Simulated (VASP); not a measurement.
A run of VASP 6.6.1 is set up as follows.

Contents of POSCAR:

```
Sb
1.0
    4.1292798844      0.0000000000      0.0000000000
   -2.0646399422      3.5760612792      0.0000000000
    0.0000000000      0.0000000000     26.8552477996
Sb
2
Direct
    0.3333333333      0.6666666667      0.3146272447
    0.6666666667      0.3333333333      0.3752797723
```

File INCAR.step1:

```
SYSTEM = Sb
ALGO     = Normal         ! electronic algorithm
DIPOL    = 0.5 0.5 0.345
EDIFF    = 1E-4           ! SCF threshold, eV
ENCUT    = 600            ! plane-wave cutoff, eV
GGA      = PE             ! functional
IDIPOL   = 3            
ISMEAR   = -1             ! smearing method
LASPH    = .TRUE.         ! aspherical terms in the spheres
LCHARG   = .FALSE.        ! write CHGCAR
LDIPOL   = .TRUE.       
LREAL    = .FALSE.        ! projectors in reciprocal space
LWAVE    = .TRUE.         ! write WAVECAR
NELM     = 100            ! most SCF steps
PREC     = Accurate       ! precision mode
SIGMA    = 0.02           ! smearing width, eV
```

INCAR.step2

```
SYSTEM = Sb
ALGO     = Normal         ! electronic algorithm
DIPOL    = 0.5 0.5 0.345
EDIFF    = 1E-7           ! SCF threshold, eV
EDIFFG   = -0.005         ! ionic threshold
ENCUT    = 600            ! plane-wave cutoff, eV
IBRION   = 2              ! ionic algorithm
IDIPOL   = 3            
ISIF     = 3              ! what is computed and relaxed
ISMEAR   = -1             ! smearing method
ISTART   = 1            
LASPH    = .TRUE.         ! aspherical terms in the spheres
LCHARG   = .FALSE.        ! write CHGCAR
LDIPOL   = .TRUE.       
LMIXTAU  = .TRUE.       
LREAL    = .FALSE.        ! projectors in reciprocal space
LWAVE    = .FALSE.        ! write WAVECAR
METAGGA  = R2SCAN         ! meta-GGA
NELM     = 100            ! most SCF steps
NSW      = 80             ! ionic steps
PREC     = Accurate       ! precision mode
SIGMA    = 0.02           ! smearing width, eV
```

File KPOINTS:

```
k-points
0
G
  6 6 1
  0 0 0
```

Potentials or basis: VASP PAW PBE potentials, release 64 (Sb).

Launch:

```console
$ cat potpaw_PBE.64/Sb/POTCAR > POTCAR
$ cp INCAR.step1 INCAR
$ mpirun -np 1 vasp_std > vasp.out
$ cp INCAR.step2 INCAR
$ mpirun -np 1 vasp_std > vasp.out
```

Problem. Estimate the band gap on the k mesh.

Solution. 1.58 eV (least direct gap 2.00 eV).

Problem. What does it give for the space group after relaxing (to 0.1 Å)?

Solution. P-3m1 (No. 164).

The path:
```csv
step,energy change (eV),largest force (eV/Å),pressure (GPa),volume (Å³)
1,0.0000,0.1554,-0.13,396.56
2,-0.0006,0.2104,0.12,387.12
3,-0.0028,0.0354,0.00,391.51
4,-0.0028,0.0315,-0.01,391.61
5,-0.0030,0.0076,0.00,391.03
6,-0.0030,0.0007,0.00,390.84
```

Caveat: the PAW data sets were made with another functional, which shifts forces and pressure a little; spin-orbit coupling is left out, which moves the levels of the heavy elements.

Checking the settings:

A setting needs another look in the VASP run above. ISIF = 3 relaxes the whole cell, including the vector across the vacuum. That length has no physical value to relax to, so the relaxed volume means nothing, and if the vacuum shrinks the periodic images begin to interact. Only the in-plane vectors should relax.

So the calculation was run again with this line in the INCAR, all else as before:

```
LATTICE_CONSTRAINTS = .TRUE. .TRUE. .FALSE.
```

|  | first run | second run |
| --- | --- | --- |
| length of the vector across the vacuum (Å) | 26.804 | 26.855 |
| relaxed length of the first cell vector (Å) | 4.103 | 4.103 |
| relaxed length of the second cell vector (Å) | 4.103 | 4.103 |
| gap on the k mesh (eV) | 1.58 | 1.58 |

The first run's third vector and volume are artefacts of the relaxation. The in-plane vectors agree to 0.002 Å, so those stand.

Both runs used VASP 6.6.1, the later one in a build with local bug fixes that don't change this comparison. The second took 34 min on one core of an Intel Xeon Platinum 8375C, on a shared host.
